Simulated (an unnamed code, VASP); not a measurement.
One calculation of SiGe3, two programs

The input INCAR:

```
PREC = Accurate
ENCUT = 600
EDIFF = 1E-6
ISMEAR = 0
SIGMA = 0.1
LREAL = False
LASPH = True
NELM = 80
ALGO = Normal
ISIF = 3
LWAVE = False
LCHARG = False
GGA = PE
IBRION = 2
NSW = 90
EDIFFG = -0.04
```

KPOINTS

```
Automatic mesh
0
Gamma
  6 6 2
```

POSCAR

```
SiGe3
1.0
    2.8212659300      0.0000000000      0.0000000000
   -1.4106329600      2.4432879700      0.0000000000
    0.0000000000      0.0000000000     10.5973308500
Si Ge
1 3
Direct
    0.0000000000      0.0000000000      0.5000000000
    0.0000000000      0.0000000000      0.7500000000
    0.0000000000      0.0000000000      0.0000000000
    0.0000000000      0.0000000000      0.2500000000
```

Input for the unnamed code:

```yaml
crystal:
  lattice:
    - [2.82126593, 0.0, 0.0]
    - [-1.41063296, 2.44328797, 0.0]
    - [0.0, 0.0, 10.59733085]
  atoms:
    - { symbol: Si, position: [0.0, 0.0, 0.5] }
    - { symbol: Ge, position: [0.0, 0.0, 0.75] }
    - { symbol: Ge, position: [0.0, 0.0, 0.0] }
    - { symbol: Ge, position: [0.0, 0.0, 0.25] }
basis:
  ecutwfc: 420
kpoints:
  mp_grid: { grid: [6, 6, 2] }
hamiltonian:
  xc: pbe
scf:
  occupations: { method: gaussian, width: 0.1 }
  lower_state_search: "off"
output:
  forces: true
  stress: true
  eigenvalues: true
relax:
  adjacent_minimum: "off"
  f_tol: 0.04
  max_steps: 70
  cell: { stress_tol: 0.4 }
```

Alike in both runs: task relaxation of cell and atoms; functional PBE; k mesh 6 × 6 × 2; occupations gaussian, width 0.1 eV; no spin polarisation.

```csv
,VASP,unnamed code
version,VASP 6.6.1,unnamed code
potentials or method,"VASP PAW PBE potentials, release 64 (Si, Ge_d), cutoff 600 eV","scalar-relativistic, plane waves, PAW"
valence electrons in the cell,46,46
```

VASP gave:

| Quantity | Value |
| --- | --- |
| gap on the k mesh at the Fermi level, each at its own relaxed structure (eV) | none |
| relaxed volume (Å³/atom) | 18.77 |
| relaxed cell length with the largest relative difference (Å) | 11.226 |

Task: Which values does the unnamed code return?

Result: gap on the k mesh at the Fermi level, each at its own relaxed structure (eV): none; relaxed volume (Å³/atom): 18.71; relaxed cell length with the largest relative difference (Å): 11.129.

A gap of «none» marks a metal or a gap that the smearing closes.

The k mesh is coarse, so the values compare programs but aren't converged. Noted on VASP's run: too few bands were computed for a metal, which may touch its energy and stress.

Run times:

|  | unnamed code | VASP |
| --- | --- | --- |
| wall time | 19 s | not given |
| run on | 1 thread | 1 core |
| processor | Intel Xeon at 2.5 GHz (Skylake/Cascade Lake) | Intel Xeon Platinum 8259CL (Skylake/Cascade Lake) |
| launch command | `dft run input.yaml --threads 1 --pin off --max-ram 2560MiB --backend cpu --events-out ev --progress --plain --runs-dir out` | `mpirun -np 1 vasp_std > vasp.out` |

Each time is that of a single run on a shared host, so it is rough. The unnamed code's time covers its whole relaxation, of 5 steps. The unnamed code was a development build. These times show the scale of the cost.

A second look at the settings:

There is a warning in the output of the VASP run above:

```
Your highest band is occupied at some k-points! Unless you are
performing a calculation for an insulator or semiconductor, without
unoccupied bands, you have included TOO FEW BANDS!! Please increase
the parameter NBANDS in file INCAR to ensure that the highest band
is unoccupied at all k-points. It is always recommended to include
a few unoccupied bands to accelerate the convergence of
molecular-dynamics runs (even for insulators or semiconductors),
since the presence of unoccupied bands improves wavefunction
prediction and helps to suppress 'band-crossings'.
```

With 27 bands the highest one wasn't always empty. A run without an empty band can't tell whether further states should be occupied, and if they should, its results are off.

The run was repeated with this line in the INCAR, and nothing else changed:

```
NBANDS = 38
```

The warning no longer appears.

|  | first run | second run |
| --- | --- | --- |
| energy per atom, σ → 0 (eV) | -4.4405 | -4.4495 |
| relaxed volume per atom (Å³) | 18.77 | 18.77 |
| relaxed length of the third cell vector (Å) | 11.226 | 11.139 |

With the change the energy per atom falls by 0.0090 eV. As far as this setting goes, the second run's values are the better ones. But the second run ends far from its input cell, whose plane waves it kept, so it should be relaxed again from there. The other settings and the input cell are as before, and weren't tested.

Both runs used VASP 6.6.1, the later one in a build with local bug fixes that don't change this comparison.
